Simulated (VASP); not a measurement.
# GW on LiH: a test of the settings, part 2 of 2

How far does the GW correction to the gap of LiH depend on the settings? The starting structure is a measured crystal structure from the Crystallography Open Database. Cell and atoms stay as given.

VASP 6.6.1.

Results so far: G0W0 (response cutoff 100 eV, 4×4×4 mesh) 4.46 eV; G0W0 (response cutoff 160 eV, 4×4×4 mesh) 4.58 eV; G0W0 (response cutoff 240 eV, 4×4×4 mesh) 4.67 eV.

### Step 5. GW0 with iterated eigenvalues (response cutoff 160 eV, 4×4×4 mesh)

Level of this step: evGW0 on LDA; plane waves and PAW (Li_GW, H_GW) (VASP).

It reads the orbitals and their derivatives (WAVECAR and WAVEDER) of a run with the empty bands, which follows a ground-state run; neither is shown.

File INCAR:

```
SYSTEM = LiH
PREC = Accurate
ENCUT = 320
ISMEAR = 0
SIGMA = 0.01
LREAL = .FALSE.
GGA = CA
NBANDS = 80
ALGO = EVGW0
NELMGW = 4
ENCUTGW = 160
NOMEGA = 40
PRECFOCK = Fast
NBANDSGW = 12
LWAVE = .FALSE.
LCHARG = .FALSE.
```

File POSCAR:

```
LiH
1.0
    0.0000000000      2.0425000000      2.0425000000
    2.0425000000      0.0000000000      2.0425000000
    2.0425000000      2.0425000000      0.0000000000
Li H
1 1
Direct
    0.0000000000      0.0000000000      0.0000000000
    0.5000000000      0.5000000000      0.5000000000
```

File KPOINTS:

```
Automatic mesh
0
Gamma
4 4 4
0 0 0
```

The projector-augmented-wave data sets are Li_GW and H_GW (LDA family, release 64).

Command:

```console
mpirun -np 4 vasp_std
```

Output:

```text
[banner, memory and clock lines left out]
running    4 mpi-ranks, on    1 nodes
[...]
[... a notice as in an earlier step ...]

 LDA part: xc-table for (Slater(with rela. corr.)+CA(PZ))
 , standard interpolation
 found WAVECAR, reading the header
 POSCAR, INCAR and KPOINTS ok, starting setup
[...]
reading WAVECAR
 the WAVECAR file was read successfully
 initial charge from wavefunction
 available memory per node:    252.77 GB, setting MAXMEM to    258831

 The Fermi energy was updated, please check that it is located mid-gap
 values below the HOMO (VB) or above the LUMO (CB) will cause erroneous energies
 E-fermi :   0.4293

 calculate exact exchange contribution
 the WAVEDER file was read successfully
energies w=
    0.000    0.000    0.704    0.000    1.403    0.000    2.095    0.000
    2.775    0.000    3.442    0.000    4.095    0.000    4.733    0.000
    5.357    0.000    5.968    0.000    6.569    0.000    7.161    0.000
[...]
total number of BLAS operations          7.78 Gflops
NQ=   4    0.2500    0.2500    0.0000,
|.........|.........|.........|.........|.........|.........|.........|.........
 performed        260000 updates of chi_q(r,r)
 total number of BLAS operations         11.53 Gflops
NQ=   5    0.5000    0.2500    0.0000,
|.........|.........|.........|.........|.........|.........|.........|.........
 performed        385000 updates of chi_q(r,r)
 total number of BLAS operations         17.94 Gflops
NQ=   6   -0.2500    0.2500    0.0000,
|.........|.........|.........|.........|.........|.........|.........|.........
 performed        491000 updates of chi_q(r,r)
 total number of BLAS operations         23.24 Gflops
NQ=   7    0.5000    0.5000    0.0000,
|.........|.........|.........|.........|.........|.........|.........|.........
 performed        543000 updates of chi_q(r,r)
 total number of BLAS operations         25.92 Gflops
NQ=   8   -0.2500    0.5000    0.2500,
|.........|.........|.........|.........|.........|.........|.........|.........
 performed        626000 updates of chi_q(r,r)
 total number of BLAS operations         30.61 Gflops
 resolving degeneracies of screened two electron integrals

 calculate QP shifts <psi_nk| G(iteration)W_0 |psi_nk>: iteration 4
 entering main loop
```

Run time: 6.8 s. Hardware: 4 MPI ranks of Intel Xeon 6975P-C (Granite Rapids), shared host; peak memory 0.43 GiB; 22 s of CPU time.

Parts of OUTCAR (step 5):

```text
 QP shifts <psi_nk| G(iteration)W_0 |psi_nk>: iteration 2
 k-point   1 :       0.0000    0.0000    0.0000
  band No. old QP-enery  QP-energies   sigma(KS)   T+V_ion+V_H  V^pw_x(r,r')   Z            occupation Imag(sigma)
      1      -7.5191      -7.9021     -10.9906       2.8848     -14.8050       0.6528       2.0000       0.3104
      2      14.8828      15.0261     -10.3482      25.4300      -4.0221       0.7202       0.0000      -0.9341
      3      16.9315      17.1913      -6.7478      24.0487      -1.3391       0.7035       0.0000      -0.6017
      4      16.9315      17.1913      -6.7478      24.0487      -1.3391       0.7035       0.0000      -0.6017
      5      16.9315      17.1913      -6.7478      24.0487      -1.3391       0.7035       0.0000      -0.6017
    ...

 QP shifts <psi_nk| G(iteration)W_0 |psi_nk>: iteration 3
 k-point   1 :       0.0000    0.0000    0.0000
  band No. old QP-enery  QP-energies   sigma(KS)   T+V_ion+V_H  V^pw_x(r,r')   Z            occupation Imag(sigma)
      1      -7.9021      -8.0028     -10.9434       2.8848     -14.8050       0.6433       2.0000       0.3253
      2      15.0261      15.0683     -10.3451      25.4300      -4.0221       0.7167       0.0000      -0.9116
      3      17.1913      17.2599      -6.7595      24.0487      -1.3391       0.7009       0.0000      -0.6163
      4      17.1913      17.2599      -6.7595      24.0487      -1.3391       0.7009       0.0000      -0.6163
      5      17.1913      17.2599      -6.7595      24.0487      -1.3391       0.7009       0.0000      -0.6163
    ...

 QP shifts <psi_nk| G(iteration)W_0 |psi_nk>: iteration 4
 k-point   1 :       0.0000    0.0000    0.0000
  band No. old QP-enery  QP-energies   sigma(KS)   T+V_ion+V_H  V^pw_x(r,r')   Z            occupation Imag(sigma)
      1      -8.0028      -8.0290     -10.9284       2.8848     -14.8050       0.6436       2.0000       0.3300
      2      15.0683      15.0816     -10.3432      25.4300      -4.0221       0.7167       0.0000      -0.9074
      3      17.2599      17.2775      -6.7636      24.0487      -1.3391       0.6989       0.0000      -0.6211
      4      17.2599      17.2775      -6.7636      24.0487      -1.3391       0.6989       0.0000      -0.6211
      5      17.2599      17.2775      -6.7636      24.0487      -1.3391       0.6989       0.0000      -0.6211
    ...

[... 3 parts as in an earlier step ...]

[... 1 further part left out ...]
[key lines of the parts left out:]
E-fermi :   0.4293
```

GW0 with iterated eigenvalues (response cutoff 160 eV, 4×4×4 mesh): the quasiparticle gap on this mesh is 5.038 eV, +2.426 eV from the LDA gap on the same points, with 80 bands.

### Step 6. G0W0 (response cutoff 100 eV, 6×6×6 mesh)

It reads the orbitals and their derivatives (WAVECAR and WAVEDER) of a run with the empty bands, which follows a ground-state run; neither is shown.

INCAR: that of step 5 with these lines changed.

```diff
@@ -7,6 +7,6 @@
 GGA = CA
-NBANDS = 80
+NBANDS = 40
 ALGO = EVGW0
-NELMGW = 4
-ENCUTGW = 160
+NELMGW = 1
+ENCUTGW = 100
 NOMEGA = 40
```

POSCAR is that of step 5.

File KPOINTS:

```
Automatic mesh
0
Gamma
6 6 6
0 0 0
```

Command:

```console
mpirun -np 4 vasp_std
```

Output:

```text
[banner, memory and clock lines left out]
running    4 mpi-ranks, on    1 nodes
[...]
[... a notice as in an earlier step ...]

 LDA part: xc-table for (Slater(with rela. corr.)+CA(PZ))
 , standard interpolation
 found WAVECAR, reading the header
 POSCAR, INCAR and KPOINTS ok, starting setup
[...]
reading WAVECAR
 the WAVECAR file was read successfully
 initial charge from wavefunction
 available memory per node:    256.46 GB, setting MAXMEM to    262614

 The Fermi energy was updated, please check that it is located mid-gap
 values below the HOMO (VB) or above the LUMO (CB) will cause erroneous energies
 E-fermi :   0.4187

 calculate exact exchange contribution
 the WAVEDER file was read successfully
energies w=
    0.000    0.000    0.656    0.000    1.307    0.000    1.952    0.000
    2.586    0.000    3.208    0.000    3.816    0.000    4.411    0.000
    4.993    0.000    5.563    0.000    6.123    0.000    6.675    0.000
[...]
total number of BLAS operations         19.11 Gflops
NQ=  12   -0.3333    0.3333    0.0000,
|.........|.........|.........|.........|.........|.........|.........|.........
 performed       1646000 updates of chi_q(r,r)
 total number of BLAS operations         20.51 Gflops
NQ=  13    0.5000    0.5000    0.0000,
|.........|.........|.........|.........|.........|.........|.........|.........
 performed       1707000 updates of chi_q(r,r)
 total number of BLAS operations         21.29 Gflops
NQ=  14    0.5000    0.3333    0.1667,
|.........|.........|.........|.........|.........|.........|.........|.........
 performed       1910000 updates of chi_q(r,r)
 total number of BLAS operations         23.63 Gflops
NQ=  15   -0.3333    0.3333    0.1667,
|.........|.........|.........|.........|.........|.........|.........|.........
 performed       2088000 updates of chi_q(r,r)
 total number of BLAS operations         25.69 Gflops
NQ=  16   -0.3333    0.5000    0.1667,
|.........|.........|.........|.........|.........|.........|.........|.........
 performed       2239000 updates of chi_q(r,r)
 total number of BLAS operations         27.44 Gflops
 resolving degeneracies of screened two electron integrals

 calculate QP shifts <psi_nk| G(iteration)W_0 |psi_nk>: iteration 1
 entering main loop
```

It took 6.4 s on 4 MPI ranks; peak memory 0.45 GiB.

Parts of OUTCAR (step 6):

```text
 QP shifts <psi_nk| G(iteration)W_0 |psi_nk>: iteration 1
 for sc-GW calculations column KS-energies equals QP-energies in previous step
 and V_xc(KS)=  KS-energies - (<T + V_ion + V_H > + <T+V_H+V_ion>^1  + <V_x>^1)
 k-point   1 :       0.0000    0.0000    0.0000
  band No.  KS-energies  QP-energies   sigma(KS)   V_xc(KS)     V^pw_x(r,r')   Z            occupation Imag(sigma)
      1      -6.2849      -7.5641     -11.0797      -9.1609     -14.8000       0.6667       2.0000       0.2994
      2      14.5565      15.0751     -10.0834     -10.8463      -4.0020       0.6797       0.0000      -1.0257
      3      15.9474      17.1015      -6.5321      -8.1043      -1.3437       0.7341       0.0000      -0.5919
      4      15.9474      17.1015      -6.5321      -8.1043      -1.3437       0.7341       0.0000      -0.5919
      5      15.9474      17.1015      -6.5321      -8.1043      -1.3437       0.7341       0.0000      -0.5919
    ...

[... 1 part as in an earlier step ...]

[... 2 further parts left out ...]
[key lines of the parts left out:]
E-fermi :   0.4187
```

G0W0 (response cutoff 100 eV, 6×6×6 mesh): the quasiparticle gap on this mesh is 4.651 eV, +2.024 eV from the LDA gap on the same points, with 40 bands.

### Step 7. G0W0 (response cutoff 100 eV, 4×4×4 mesh, 7 empty bands)

It reads the orbitals and their derivatives (WAVECAR and WAVEDER) of a run with the empty bands, which follows a ground-state run; neither is shown.

INCAR: that of step 6 with these lines changed.

```diff
@@ -7,3 +7,3 @@
 GGA = CA
-NBANDS = 40
+NBANDS = 8
 ALGO = EVGW0
@@ -13,3 +13,3 @@
 PRECFOCK = Fast
-NBANDSGW = 12
+NBANDSGW = 8
 LWAVE = .FALSE.
```

POSCAR is that of step 6.

File KPOINTS:

```
Automatic mesh
0
Gamma
4 4 4
0 0 0
```

Command:

```console
mpirun -np 4 vasp_std
```

Output:

```text
[banner, memory and clock lines left out]
running    4 mpi-ranks, on    1 nodes
[...]
[... a notice as in an earlier step ...]

 LDA part: xc-table for (Slater(with rela. corr.)+CA(PZ))
 , standard interpolation
 found WAVECAR, reading the header
 POSCAR, INCAR and KPOINTS ok, starting setup
[...]
reading WAVECAR
 the WAVECAR file was read successfully
 initial charge from wavefunction
 available memory per node:    253.31 GB, setting MAXMEM to    259391

 The Fermi energy was updated, please check that it is located mid-gap
 values below the HOMO (VB) or above the LUMO (CB) will cause erroneous energies
 E-fermi :   0.4293

 calculate exact exchange contribution
 the WAVEDER file was read successfully
energies w=
    0.000    0.000    0.697    0.000    1.391    0.000    2.076    0.000
    2.750    0.000    3.412    0.000    4.059    0.000    4.692    0.000
    5.311    0.000    5.917    0.000    6.513    0.000    7.100    0.000
[...]
total number of BLAS operations          0.18 Gflops
NQ=   4    0.2500    0.2500    0.0000,
|.........|.........|.........|.........|.........|.........|.........|.........
 performed         16000 updates of chi_q(r,r)
 total number of BLAS operations          0.26 Gflops
NQ=   5    0.5000    0.2500    0.0000,
|.........|.........|.........|.........|.........|.........|.........|.........
 performed         24000 updates of chi_q(r,r)
 total number of BLAS operations          0.35 Gflops
NQ=   6   -0.2500    0.2500    0.0000,
|.........|.........|.........|.........|.........|.........|.........|.........
 performed         31000 updates of chi_q(r,r)
 total number of BLAS operations          0.44 Gflops
NQ=   7    0.5000    0.5000    0.0000,
|.........|.........|.........|.........|.........|.........|.........|.........
 performed         34000 updates of chi_q(r,r)
 total number of BLAS operations          0.49 Gflops
NQ=   8   -0.2500    0.5000    0.2500,
|.........|.........|.........|.........|.........|.........|.........|.........
 performed         39000 updates of chi_q(r,r)
 total number of BLAS operations          0.53 Gflops
 resolving degeneracies of screened two electron integrals

 calculate QP shifts <psi_nk| G(iteration)W_0 |psi_nk>: iteration 1
 entering main loop
```

The job ended after 1.2 s (4 MPI ranks; peak memory 0.37 GiB; 2.2 s of CPU time).

From OUTCAR (step 7):

```text
 QP shifts <psi_nk| G(iteration)W_0 |psi_nk>: iteration 1
 for sc-GW calculations column KS-energies equals QP-energies in previous step
 and V_xc(KS)=  KS-energies - (<T + V_ion + V_H > + <T+V_H+V_ion>^1  + <V_x>^1)
 k-point   1 :       0.0000    0.0000    0.0000
  band No.  KS-energies  QP-energies   sigma(KS)   V_xc(KS)     V^pw_x(r,r')   Z            occupation Imag(sigma)
      1      -6.2743      -7.1805     -10.5528      -9.1591     -14.8050       0.6502       2.0000       0.3288
      2      14.5762      15.7630      -9.1713     -10.8538      -4.0221       0.7054       0.0000      -1.0191
      3      15.9486      17.5595      -5.7857      -8.1000      -1.3391       0.6961       0.0000      -0.5567
      4      15.9486      17.5595      -5.7857      -8.1000      -1.3391       0.6961       0.0000      -0.5567
      5      15.9486      17.5595      -5.7857      -8.1000      -1.3391       0.6961       0.0000      -0.5567
    ...

[... 1 part as in an earlier step ...]

[... 2 further parts left out ...]
[key lines of the parts left out:]
E-fermi :   0.4293
```

G0W0 (response cutoff 100 eV, 4×4×4 mesh, 7 empty bands): the quasiparticle gap on this mesh is 4.387 eV, +1.774 eV from the LDA gap on the same points, with 8 bands.

### Step 8. All runs side by side

```
                                                               run  LDA gap on the mesh (eV)  GW gap (eV)  correction (eV)  bands
                         G0W0 (response cutoff 100 eV, 4×4×4 mesh)                     2.613        4.462            1.849     40
                         G0W0 (response cutoff 160 eV, 4×4×4 mesh)                     2.613        4.578            1.965     80
                         G0W0 (response cutoff 240 eV, 4×4×4 mesh)                     2.613        4.672            2.059    144
GW0 with iterated eigenvalues (response cutoff 160 eV, 4×4×4 mesh)                     2.613        5.038            2.426     80
                         G0W0 (response cutoff 100 eV, 6×6×6 mesh)                     2.628        4.651            2.024     40
          G0W0 (response cutoff 100 eV, 4×4×4 mesh, 7 empty bands)                     2.613        4.387            1.774      8
```

### Step 9. Summary of results

| Property | Result |
| --- | --- |
| gap, G0W0 (response cutoff 100 eV, 4×4×4 mesh) | 4.462 eV |
| gap, G0W0 (response cutoff 160 eV, 4×4×4 mesh) | 4.578 eV |
| gap, G0W0 (response cutoff 240 eV, 4×4×4 mesh) | 4.672 eV |
| gap, GW0 with iterated eigenvalues (response cutoff 160 eV, 4×4×4 mesh) | 5.038 eV |
| gap, G0W0 (response cutoff 100 eV, 6×6×6 mesh) | 4.651 eV |
| gap, G0W0 (response cutoff 100 eV, 4×4×4 mesh, 7 empty bands) | 4.387 eV |

In words: The correction to the LDA gap of LiH is +1.849 eV at a response cutoff of 100 eV, +1.965 eV at a response cutoff of 160 eV, +2.059 eV at a response cutoff of 240 eV. The number of bands rises with the cutoff. On a 6×6×6 mesh in place of 4×4×4 the correction is +2.024 eV against +1.849 eV. Iterating the eigenvalues in G raises the gap by +0.461 eV. With 7 empty bands alone, a slip made on purpose, the correction is +1.774 eV against +1.849 eV. Errors of the two band edges can cancel in a gap, so a value close to the better runs would prove nothing. From a response cutoff of 160 to 240 eV the correction still moves by +0.095 eV, so cutoff and bands aren't shown to be converged. The LDA gap along the bands, from another run on this structure, is 2.656 eV. On the 4×4×4 mesh it is 2.613 eV, lower, since the two runs differ in mesh, cutoff and data sets. On the 6×6×6 mesh it is 2.628 eV, lower, since the two runs differ in mesh, cutoff and data sets. Further runs on this material are not shown.

### A fault in the set-up: too few frequencies

The main run discussed here is shown in an earlier part, not in this one.

One setting of the run of G0W0 on LDA for LiH with 144 bands and a gap of 4.672 eV needs a second look, although the log doesn't warn of it: the frequency grid. NOMEGA = 40 has to cover frequencies up to 265 eV, and near 10 eV its points are 0.61 eV apart. A coarse grid also brings a wide broadening, because the default CSHIFT goes as OMEGAMAX/NOMEGA, and that shifts the quasiparticle levels.

The cure is more frequencies, with the end of the grid's dense part (OMEGAMAX) set by hand. CSHIFT is fixed as well, or the broadening would change with every grid. After a fresh ground state and empty bands, the GW step runs with these changes:

```diff
-NOMEGA = 40
+NOMEGA = 768
+MAXMEM = 1400
+OMEGAMAX = 30
+CSHIFT = 0.2
```

MAXMEM only caps each rank's memory. Started by `mpirun -np 4 vasp_std`, it gives these band edges in OUTCAR:

```text
 k-point   7 :       0.5000    0.5000    0.0000
  band No.  KS-energies  QP-energies   sigma(KS)   V_xc(KS)     V^pw_x(r,r')   Z            occupation Imag(sigma)
    ...
      1      -0.8771      -2.2122     -12.6832     -10.8396     -14.3615       0.7242       2.0000       0.0224
      2       1.7358       2.3968      -6.7897      -7.6589      -3.1882       0.7604       0.0000      -0.0565
```

All runs of the test:

| run | NOMEGA | OMEGAMAX (eV) | CSHIFT (eV) | spacing near 10 eV (eV) | gap (eV) | wall time |
| --- | --- | --- | --- | --- | --- | --- |
| first run | 40 | default | default | 0.61 | 4.672 | 4.2 s |
| the same again | 40 | default | default | 0.61 | 4.672 | 6.7 s |
| test | 192 | 30 | 0.4 | 0.30 | 4.638 | 10 s |
| test | 192 | 30 | 0.2 | 0.30 | 4.650 | 11 s |
| test | 384 | 30 | 0.2 | 0.15 | 4.619 | 20 s |
| rerun | 768 | 30 | 0.2 | 0.07 | 4.609 | 38 s |

Doubling the grid from 384 to 768 points moves the gap by 10 meV. Halving the broadening from 0.4 to 0.2 eV moves it by 12 meV. The rerun is thus converged in the frequency integration to about 0.02 eV. The first run was on 4 MPI ranks of Intel Xeon 6975P-C (Granite Rapids), shared host. The new runs used another build of VASP 6.6.1, on 4 MPI ranks of AMD EPYC (Zen 3) in a virtual machine, shared host.

Each of these GW runs was repeated in this way:

| run | first gap (eV) | rerun (eV) | change (eV) | NOMEGA | last doubling (eV) | wall time, on various hosts |
| --- | --- | --- | --- | --- | --- | --- |
| G0W0 on LDA, 8 bands, ENCUTGW 100 eV, 4×4×4 mesh (step 7) | 4.387 | 4.365 | -0.022 | 40 → 768 | +0.003 | 1.2 s (4 ranks) → 6.7 s (4 ranks) |
| G0W0 on LDA, 40 bands, ENCUTGW 100 eV, 4×4×4 mesh | 4.462 | 4.446 | -0.016 | 40 → 768 | -0.002 | 1.6 s (4 ranks) → 8.5 s (4 ranks) |
| G0W0 on LDA, 80 bands, ENCUTGW 160 eV, 4×4×4 mesh | 4.578 | 4.557 | -0.021 | 40 → 384 | 0.000 | 2.4 s (4 ranks) → 9.5 s (4 ranks) |
| evGW0 on LDA, 80 bands, ENCUTGW 160 eV, 4×4×4 mesh (step 5) | 5.038 | 5.026 | -0.013 | 40 → 768 | +0.002 | 6.8 s (4 ranks) → 60 s (4 ranks) |
| G0W0 on LDA, 144 bands, ENCUTGW 240 eV, 4×4×4 mesh | 4.672 | 4.609 | -0.063 | 40 → 768 | -0.010 | 4.2 s (4 ranks) → 38 s (4 ranks) |
| G0W0 on LDA, 40 bands, ENCUTGW 100 eV, 6×6×6 mesh (step 6) | 4.651 | 4.633 | -0.018 | 40 → 384 | -0.006 | 6.4 s (4 ranks) → 21 s (4 ranks) |

The coarse grids put every gap too high, by 0.01 to 0.06 eV. The reruns' values replace them. The error isn't the same in every run: differences between these gaps change by up to 0.05 eV, so comparisons between the runs should be read from the reruns too. Any other number above that rests on the quasiparticle levels is still that of the coarse grid. The reruns keep the bands, response cutoff and k mesh of the first, so they say nothing about convergence in those.

[Lines on the potential files, build, host, timing and source positions are cut from VASP's logs without a mark.]

[Logs are printed without paths, hosts, clocks, repeated set-up lines and the standing remarks that a program may print on its own settings, such as how far it seeks lower states.]

[Hosts, paths, dates, database ids (printed as entryN), source tags and the programs' standing remarks are cut or masked in the printed files.]
